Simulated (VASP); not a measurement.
# Mesh, vacuum, cutoff and functional for Mo(110), part 5 of 6 (continued)

Wanted: the error that each setting leaves in the work function or ionisation potential of Mo(110).

VASP 6.6.1, plane waves and PAW; the level of theory is named at each step.

So far, highest filled level below the vacuum (eV): step 2 (the base run) 4.81; step 11 (a lower cutoff, ENCUT 210) 4.82; step 12 (a lower cutoff, ENCUT 280) 4.79; step 13 (another smearing width, SIGMA 0.02) 4.84; step 14 (another smearing width, SIGMA 0.4) 4.80.

## (16) Another level, functional PBE, disp none

This step: PBE; plane waves and PAW (Mo) (VASP 6.6.1).

Changes to INCAR since step 15:

```diff
@@ -9,3 +9,3 @@
 ALGO = Normal
-GGA = CA
+GGA = PE
 NBANDS = 28
```

POSCAR is that of step 15.

KPOINTS is that of step 15.

Started as:

```sh
mpirun -np 4 vasp_std
```

The log of the run:

```text
[banner, memory and clock lines left out]
running    4 mpi-ranks, on    1 nodes
[...]
LDA part: xc-table for (Slater+PW92), standard interpolation
 POSCAR, INCAR and KPOINTS ok, starting setup
[...]
entering main loop
       N       E                     dE             d eps       ncg     rms          rms(c)
DAV:   1     0.161334488662E+03    0.16133E+03   -0.13895E+04  1744   0.900E+02
DAV:   2    -0.598190329080E+02   -0.22115E+03   -0.21064E+03  2320   0.229E+02
DAV:   3    -0.785566238935E+02   -0.18738E+02   -0.18006E+02  2508   0.589E+01
DAV:   4    -0.797030316014E+02   -0.11464E+01   -0.11049E+01  2760   0.137E+01
[...]
DAV:  35    -0.740451490652E+02   -0.64899E-06    0.10869E-05  1220   0.357E-03    0.214E-03
DAV:  36    -0.740451482823E+02    0.78288E-06    0.10837E-05  1168   0.275E-03    0.156E-03
DAV:  37    -0.740451474397E+02    0.84264E-06    0.98057E-06  1164   0.135E-03
 [... a notice as in an earlier step ...]

 [... a notice as in an earlier step ...]

   1 F= -.74045147E+02 E0= -.74043110E+02  d E =-.611352E-02
```

Wall time 76 s (4 MPI ranks); peak memory 0.71 GiB; 5 min of CPU time.

OUTCAR, selected parts (step 16):

```text
  Total       -5.1376675     -4.3477543     -2.9657545      0.0000000      0.0000000      0.0000000
  in kB      -37.4054272    -31.6543654    -21.5925443      0.0000000      0.0000000      0.0000000
  external PRESSURE =     -30.2174456 kB  Pullay stress =       0.0000000 kB

 POSITION                                       TOTAL-FORCE (eV/Angst)
 -----------------------------------------------------------------------------------
      0.00000      0.00000      9.00000         0.000000      0.000000      0.661053
      2.22739      0.00000     11.22739        -0.000000      0.000000     -0.664052
      0.00000      0.00000     13.45477        -0.000000      0.000000     -0.061367
      2.22739      0.00000     15.68216        -0.000000      0.000000      0.000000
      0.00000      0.00000     17.90955         0.000000      0.000000      0.061367
      2.22739      0.00000     20.13693         0.000000      0.000000      0.664052
      0.00000      0.00000     22.36432        -0.000000      0.000000     -0.661053
 -----------------------------------------------------------------------------------
    total drift:                                0.000000      0.000000      0.000000

  FREE ENERGIE OF THE ION-ELECTRON SYSTEM (eV)
  ---------------------------------------------------
  free  energy   TOTEN  =       -74.0451474397 eV

  energy  without entropy=      -74.0390339241  energy(sigma->0) =      -74.04310960

[... 2 parts as in an earlier step ...]

[... 1 further part left out ...]
[key lines of the parts left out:]
E-fermi :   1.0998
```

Against the base run its depth below the vacuum changes by -0.12 eV.

The program warns that the highest band is occupied in this run, so too few bands may distort its numbers.

## (17) Another level, functional RPBE, disp none

This step: RPBE; plane waves and PAW (Mo) (VASP 6.6.1).

Changes to INCAR since step 16:

```diff
@@ -9,3 +9,3 @@
 ALGO = Normal
-GGA = PE
+GGA = RP
 NBANDS = 28
```

POSCAR is that of step 16.

KPOINTS is that of step 16.

Started as:

```sh
mpirun -np 4 vasp_std
```

The log of the run:

```text
[... set-up lines as in an earlier step ...]
 entering main loop
       N       E                     dE             d eps       ncg     rms          rms(c)
DAV:   1     0.164984771665E+03    0.16498E+03   -0.13891E+04  1744   0.900E+02
DAV:   2    -0.555579583473E+02   -0.22054E+03   -0.21003E+03  2312   0.229E+02
DAV:   3    -0.743798600382E+02   -0.18822E+02   -0.18098E+02  2520   0.589E+01
DAV:   4    -0.755091341266E+02   -0.11293E+01   -0.10872E+01  2744   0.135E+01
[...]
DAV:  26    -0.701532073662E+02   -0.24703E-04    0.19770E-06  2140   0.119E-02    0.105E-02
DAV:  27    -0.701532125690E+02   -0.52028E-05    0.21349E-06  2248   0.114E-02    0.691E-03
DAV:  28    -0.701532134479E+02   -0.87893E-06    0.70201E-06  1348   0.585E-03
 [... a notice as in an earlier step ...]

 [... a notice as in an earlier step ...]

   1 F= -.70153213E+02 E0= -.70151159E+02  d E =-.616369E-02
```

Run time: 61 s. Hardware: 4 MPI ranks; peak memory 0.72 GiB.

Parts of OUTCAR (step 17):

```text
  Total       -2.7529082     -2.0425880     -1.0537765      0.0000000      0.0000000      0.0000000
  in kB      -20.0428905    -14.8713159     -7.6721505      0.0000000      0.0000000      0.0000000
  external PRESSURE =     -14.1954523 kB  Pullay stress =       0.0000000 kB

 POSITION                                       TOTAL-FORCE (eV/Angst)
 -----------------------------------------------------------------------------------
      0.00000      0.00000      9.00000         0.000000      0.000000      0.520002
      2.22739      0.00000     11.22739        -0.000000      0.000000     -0.673457
      0.00000      0.00000     13.45477        -0.000000      0.000000     -0.058655
      2.22739      0.00000     15.68216        -0.000000      0.000000      0.000000
      0.00000      0.00000     17.90955        -0.000000      0.000000      0.058655
      2.22739      0.00000     20.13693        -0.000000      0.000000      0.673457
      0.00000      0.00000     22.36432         0.000000      0.000000     -0.520002
 -----------------------------------------------------------------------------------
    total drift:                                0.000000      0.000000      0.000000

  FREE ENERGIE OF THE ION-ELECTRON SYSTEM (eV)
  ---------------------------------------------------
  free  energy   TOTEN  =       -70.1532134479 eV

  energy  without entropy=      -70.1470497577  energy(sigma->0) =      -70.15115888

[... 2 parts as in an earlier step ...]

[... 1 further part left out ...]
[key lines of the parts left out:]
E-fermi :   1.2103
```

Against the base run its depth below the vacuum changes by -0.27 eV.

The program warns that the highest band is occupied in this run, so too few bands may distort its numbers.

## (18) Another level, functional optB88-vdW, disp nonlocal

This step: optB88-vdW; plane waves and PAW (Mo) (VASP 6.6.1).

Changes to INCAR since step 17:

```diff
@@ -9,3 +9,8 @@
 ALGO = Normal
-GGA = RP
+GGA = BO
+AGGAC = 0
+LUSE_VDW = .TRUE.
+PARAM1 = 0.1833333333
+PARAM2 = 0.22
+LASPH = .TRUE.
 NBANDS = 28
```

POSCAR is that of step 17.

KPOINTS is that of step 17.

Started as:

```sh
mpirun -np 4 vasp_std
```

The log of the run:

```text
[banner, memory and clock lines left out]
running    4 mpi-ranks, on    1 nodes
[...]
|                                                                             |
|               ----> ADVICE to this user running VASP <----                  |
|                                                                             |
|     You have switched on vdW-DFT.                                           |
|     This routine was written and supplied by Jiri Klimes. We recommend      |
|     that you carefully read and cite the following publications:            |
|       J. Klimes, D.R. Bowler, A. Michelides                                 |
|          J. Phys.: Cond Matt. 22 022201 (2010)                              |
|       J. Klimes, D.R. Bowler, A. Michelides                                 |
|          Phys. Rev. B. 83, 195131 (2011)                                    |
|     and references therein.                                                 |
|                                                                             |

 [... a notice as in an earlier step ...]

 LDA part: xc-table for (Slater+PW92), standard interpolation
 POSCAR, INCAR and KPOINTS ok, starting setup
[...]
entering main loop
       N       E                     dE             d eps       ncg     rms          rms(c)
DAV:   1     0.178568851680E+03    0.17857E+03   -0.13842E+04  1744   0.900E+02
DAV:   2    -0.410009068117E+02   -0.21957E+03   -0.20870E+03  2320   0.228E+02
DAV:   3    -0.597105777621E+02   -0.18710E+02   -0.17992E+02  2500   0.588E+01
DAV:   4    -0.609314663577E+02   -0.12209E+01   -0.11770E+01  2768   0.138E+01
[...]
DAV:  31    -0.558234141972E+02    0.18826E-05   -0.83120E-07  1748   0.152E-02    0.667E-03
DAV:  32    -0.558234039468E+02    0.10250E-04    0.69690E-07  1480   0.127E-02    0.448E-03
DAV:  33    -0.558234037927E+02    0.15408E-06    0.21042E-06  1260   0.437E-03
 [... a notice as in an earlier step ...]

 [... a notice as in an earlier step ...]

   1 F= -.55823404E+02 E0= -.55821867E+02  d E =-.461142E-02
```

The job ended after 2.7 min (4 MPI ranks; peak memory 1.4 GiB; 11 min of CPU time).

From OUTCAR (step 18):

```text
  Total       -4.8017855     -3.7696876     -2.4010742      0.0000000      0.0000000      0.0000000
  in kB      -34.9599964    -27.4456794    -17.4813195      0.0000000      0.0000000      0.0000000
  external PRESSURE =     -26.6289984 kB  Pullay stress =       0.0000000 kB

 POSITION                                       TOTAL-FORCE (eV/Angst)
 -----------------------------------------------------------------------------------
      0.00000      0.00000      9.00000        -0.000000      0.000000      0.609194
      2.22739      0.00000     11.22739         0.000000      0.000000     -0.638176
      0.00000      0.00000     13.45477         0.000000      0.000000     -0.059952
      2.22739      0.00000     15.68216         0.000000      0.000000      0.000000
      0.00000      0.00000     17.90955         0.000000      0.000000      0.059952
      2.22739      0.00000     20.13693         0.000000      0.000000      0.638176
      0.00000      0.00000     22.36432        -0.000000      0.000000     -0.609194
 -----------------------------------------------------------------------------------
    total drift:                                0.000000      0.000000      0.000000

  FREE ENERGIE OF THE ION-ELECTRON SYSTEM (eV)
  ---------------------------------------------------
  free  energy   TOTEN  =       -55.8234037927 eV

  energy  without entropy=      -55.8187923707  energy(sigma->0) =      -55.82186665

[... 2 parts as in an earlier step ...]

[... 1 further part left out ...]
[key lines of the parts left out:]
E-fermi :   0.9488
```

Against the base run its depth below the vacuum changes by +0.13 eV.

The program warns that the highest band is occupied in this run, so too few bands may distort its numbers.

## (19) Another level, functional r2SCAN, disp none

This step: r2SCAN; plane waves and PAW (Mo) (VASP 6.6.1).

Changes to INCAR since step 18:

```diff
@@ -9,7 +9,3 @@
 ALGO = Normal
-GGA = BO
-AGGAC = 0
-LUSE_VDW = .TRUE.
-PARAM1 = 0.1833333333
-PARAM2 = 0.22
+METAGGA = R2SCAN
 LASPH = .TRUE.
```

POSCAR is that of step 18.

KPOINTS is that of step 18.

Started as:

```sh
mpirun -np 4 vasp_std
```

The log of the run:

```text
[banner, memory and clock lines left out]
running    4 mpi-ranks, on    1 nodes
[...]
[... a notice as in an earlier step ...]

 LDA part: xc-table for (None), standard interpolation
 POSCAR, INCAR and KPOINTS ok, starting setup
[...]
entering main loop
       N       E                     dE             d eps       ncg     rms          rms(c)
DAV:   1     0.581878965720E+02    0.58188E+02   -0.14214E+04  1744   0.921E+02
DAV:   2    -0.166319830929E+03   -0.22451E+03   -0.21386E+03  2316   0.234E+02
DAV:   3    -0.185047552093E+03   -0.18728E+02   -0.18016E+02  2444   0.605E+01
DAV:   4    -0.186228933968E+03   -0.11814E+01   -0.11421E+01  2784   0.140E+01
[...]
DAV:  36    -0.179972076332E+03    0.95045E-06    0.10244E-05  1136   0.559E-03    0.842E-04
DAV:  37    -0.179972074401E+03    0.19315E-05    0.82326E-06  1148   0.472E-03    0.701E-04
DAV:  38    -0.179972074909E+03   -0.50883E-06    0.65484E-06  1136   0.601E-03
 [... a notice as in an earlier step ...]

 [... a notice as in an earlier step ...]

   1 F= -.17997207E+03 E0= -.17997137E+03  d E =-.209986E-02
```

Elapsed: 4 min, on 4 MPI ranks; peak memory 0.77 GiB; 16 min of CPU time.

From OUTCAR (step 19):

```text
  Total       -6.2912774     -5.8370200     -3.6888072      0.0000000      0.0000000      0.0000000
  in kB      -45.8044272    -42.4971494    -26.8568191      0.0000000      0.0000000      0.0000000
  external PRESSURE =     -38.3861319 kB  Pullay stress =       0.0000000 kB

 POSITION                                       TOTAL-FORCE (eV/Angst)
 -----------------------------------------------------------------------------------
      0.00000      0.00000      9.00000        -0.000000      0.000000      0.771804
      2.22739      0.00000     11.22739         0.000000      0.000000     -0.732041
      0.00000      0.00000     13.45477         0.000000      0.000000     -0.079934
      2.22739      0.00000     15.68216        -0.000000      0.000000      0.000000
      0.00000      0.00000     17.90955        -0.000000      0.000000      0.079934
      2.22739      0.00000     20.13693         0.000000      0.000000      0.732041
      0.00000      0.00000     22.36432        -0.000000      0.000000     -0.771804
 -----------------------------------------------------------------------------------
    total drift:                                0.000000     -0.000000      0.000000

  FREE ENERGIE OF THE ION-ELECTRON SYSTEM (eV)
  ---------------------------------------------------
  free  energy   TOTEN  =      -179.9720749093 eV

  energy  without entropy=     -179.9699750529  energy(sigma->0) =     -179.97137496

[... 2 parts as in an earlier step ...]

[... 1 further part left out ...]
[key lines of the parts left out:]
E-fermi :   1.0595
```

Against the base run its depth below the vacuum changes by -0.06 eV.

The program warns that the highest band is occupied in this run, so too few bands may distort its numbers.

## (20) Side by side

Times are for 4 MPI ranks of AMD EPYC 7R43, shared host. The series side by side:

```csv
no.,functional,highest filled level below the vacuum (eV),time,memory (GiB)
1,LDA,5.003,62 s,0.65
2,PBE,4.695,76 s,0.71
3,RPBE,4.542,61 s,0.72
4,optB88-vdW,4.945,2.7 min,1.4
5,r2SCAN,4.750,4 min,0.77
```

## Rerun: too few bands and LASPH was left off

This part doesn't show the input or log of the run discussed here.

The log of the single point of Mo at PBEsol with 37.45 Å³ of cell an atom has this warning:

```text
|               ----> ADVICE to this user running VASP <----                  |
|     Your highest band is occupied at some k-points! Unless you are          |
|     performing a calculation for an insulator or semiconductor, without     |
|     unoccupied bands, you have included TOO FEW BANDS!! Please increase     |
|     the parameter NBANDS in file INCAR to ensure that the highest band      |
|     is unoccupied at all k-points. It is always recommended to include      |
|     a few unoccupied bands to accelerate the convergence of                 |
|     molecular-dynamics runs (even for insulators or semiconductors),        |
|     since the presence of unoccupied bands improves wavefunction            |
|     prediction and helps to suppress 'band-crossings'.                      |
```

With 28 bands, the top one holds electrons at some k points. With no empty band above it, the run can't tell whether further states should hold some too. If they should, the Fermi level and all that follows from it are off.

The input of the same run doesn't set LASPH, which is off by default. Inside the PAW spheres, exchange and correlation then miss part of what the density's non-spherical shape contributes. That usually matters most for d and f shells, such as those of Mo, and VASP doesn't warn of it.

The rerun has more bands and turns LASPH on. Changes to INCAR:

```diff
-NBANDS = 28
+NBANDS = 48
+LASPH = .TRUE.
```

The runs side by side:

| run | bands | LASPH | work function, upper face (eV) | wall time |
| --- | --- | --- | --- | --- |
| first run | 28 | off | 4.815 | 56 s |
| the same again | 28 | off | 4.815 | 46 s |
| test | 40 | on | 4.815 | 54 s |
| rerun | 48 | on | 4.815 | 62 s |

The last two rows agree within 0.001 eV, so these results are converged in these settings to about that. The warning on the bands is gone from the rerun's log. The first run was on 4 MPI ranks of AMD EPYC 7R43 (Zen 3), shared host. The new runs used another build of VASP 6.6.1, on 4 MPI ranks of AMD EPYC (Zen 4) in a virtual machine, shared host.

The tabulated results hardly change.

## Rerun: too few bands

Step 15, named below, is in an earlier part.

The log of the single point in step 15 has this warning:

```text
|               ----> ADVICE to this user running VASP <----                  |
|     Your highest band is occupied at some k-points! Unless you are          |
|     performing a calculation for an insulator or semiconductor, without     |
|     unoccupied bands, you have included TOO FEW BANDS!! Please increase     |
|     the parameter NBANDS in file INCAR to ensure that the highest band      |
|     is unoccupied at all k-points. It is always recommended to include      |
|     a few unoccupied bands to accelerate the convergence of                 |
|     molecular-dynamics runs (even for insulators or semiconductors),        |
|     since the presence of unoccupied bands improves wavefunction            |
|     prediction and helps to suppress 'band-crossings'.                      |
```

With 28 bands, the top one holds electrons at some k points. With no empty band above it, the run can't tell whether further states should hold some too. If they should, the Fermi level and all that follows from it are off.

The log of the same run has this warning:

```text
|     Did not find any points to average over, which means that no vacuum     |
|     field-free region was found. Please increase the size of  your cell     |
|     in the dimension of the dipole correction to obtain accurate            |
|     workfunction values.                                                    |
```

Levels are measured from the potential in the vacuum, so it has to be flat there. Widening the vacuum shows whether it was wide enough.

The rerun has more bands and has 16 Å more vacuum, with the slab unchanged. It turns LASPH on too, which matters little in the LDA. Changes to INCAR:

```diff
-NBANDS = 28
+NBANDS = 48
+LASPH = .TRUE.
```

The runs of the test:

| run | bands | cell height (Å) | work function, upper face (eV) | wall time |
| --- | --- | --- | --- | --- |
| first run | 28 | 31.4 | 5.003 | 62 s |
| the same again | 28 | 31.4 | 5.003 | 18 s |
| test | 40 | 39.4 | 5.005 | 29 s |
| rerun | 48 | 47.4 | 5.005 | 51 s |

The last two rows agree within 0.001 eV, so these results are converged in these settings to about that. The warning on the bands is gone from the rerun's log. The rerun's log still has the warning on the vacuum. The first run was on 4 MPI ranks of AMD EPYC 7R43 (Zen 3), shared host. The new runs used another build of VASP 6.6.1, on 4 MPI ranks of AMD EPYC (Zen 5) in a virtual machine, shared host.

The work function at the upper face goes from 5.003 to 5.005 eV (+0.1 %). The other numbers above are still those of the first settings.

## Rerun: too few bands and LASPH was left off

The log of the single point in step 16 has this warning:

```text
|               ----> ADVICE to this user running VASP <----                  |
|     Your highest band is occupied at some k-points! Unless you are          |
|     performing a calculation for an insulator or semiconductor, without     |
|     unoccupied bands, you have included TOO FEW BANDS!! Please increase     |
|     the parameter NBANDS in file INCAR to ensure that the highest band      |
|     is unoccupied at all k-points. It is always recommended to include      |
|     a few unoccupied bands to accelerate the convergence of                 |
|     molecular-dynamics runs (even for insulators or semiconductors),        |
|     since the presence of unoccupied bands improves wavefunction            |
|     prediction and helps to suppress 'band-crossings'.                      |
```

With 28 bands, the top one holds electrons at some k points. With no empty band above it, the run can't tell whether further states should hold some too. If they should, the Fermi level and all that follows from it are off.

The input of the same run doesn't set LASPH, which is off by default. Inside the PAW spheres, exchange and correlation then miss part of what the density's non-spherical shape contributes. That usually matters most for d and f shells, such as those of Mo, and VASP doesn't warn of it.

The log of the same run has this warning:

```text
|     Did not find any points to average over, which means that no vacuum     |
|     field-free region was found. Please increase the size of  your cell     |
|     in the dimension of the dipole correction to obtain accurate            |
|     workfunction values.                                                    |
```

Levels are measured from the potential in the vacuum, so it has to be flat there. Widening the vacuum shows whether it was wide enough.

The rerun has more bands, turns LASPH on and has 16 Å more vacuum, with the slab unchanged. Changes to INCAR:

```diff
-NBANDS = 28
+NBANDS = 48
+LASPH = .TRUE.
```

Before and after:

| run | bands | LASPH | cell height (Å) | work function, upper face (eV) | wall time |
| --- | --- | --- | --- | --- | --- |
| first run | 28 | off | 31.4 | 4.695 | 76 s |
| the same again | 28 | off | 31.4 | 4.695 | 55 s |
| test | 40 | on | 39.4 | 4.699 | 67 s |
| rerun | 48 | on | 47.4 | 4.700 | 92 s |

The last step of the series changes these results by at most 0.002 eV, which is about how well the rerun is converged in these settings. The warning on the bands is gone from the rerun's log. The rerun's log still has the warning on the vacuum. The first run was on 4 MPI ranks of AMD EPYC 7R43 (Zen 3), shared host. The new runs used another build of VASP 6.6.1, on 4 MPI ranks of AMD EPYC (Zen 3) in a virtual machine, shared host.

The work function at the upper face goes from 4.695 to 4.700 eV (+0.1 %). The other numbers above are still those of the first settings.

[end of part 5 of 6]

[Lines on the potential files, build, host, timing and source positions are cut from VASP's logs without a mark.]

[Logs are printed without paths, hosts, clocks, repeated set-up lines and the standing remarks that a program may print on its own settings, such as how far it seeks lower states.]

[Hosts, paths, dates, database ids (printed as entryN), source tags and the programs' standing remarks are cut or masked in the printed files.]

[Runs that stopped without an error message from VASP are left out.]

[In band tables of VASP the shares of atoms and orbitals are scaled to a sum of 1 inside the atoms' spheres.]
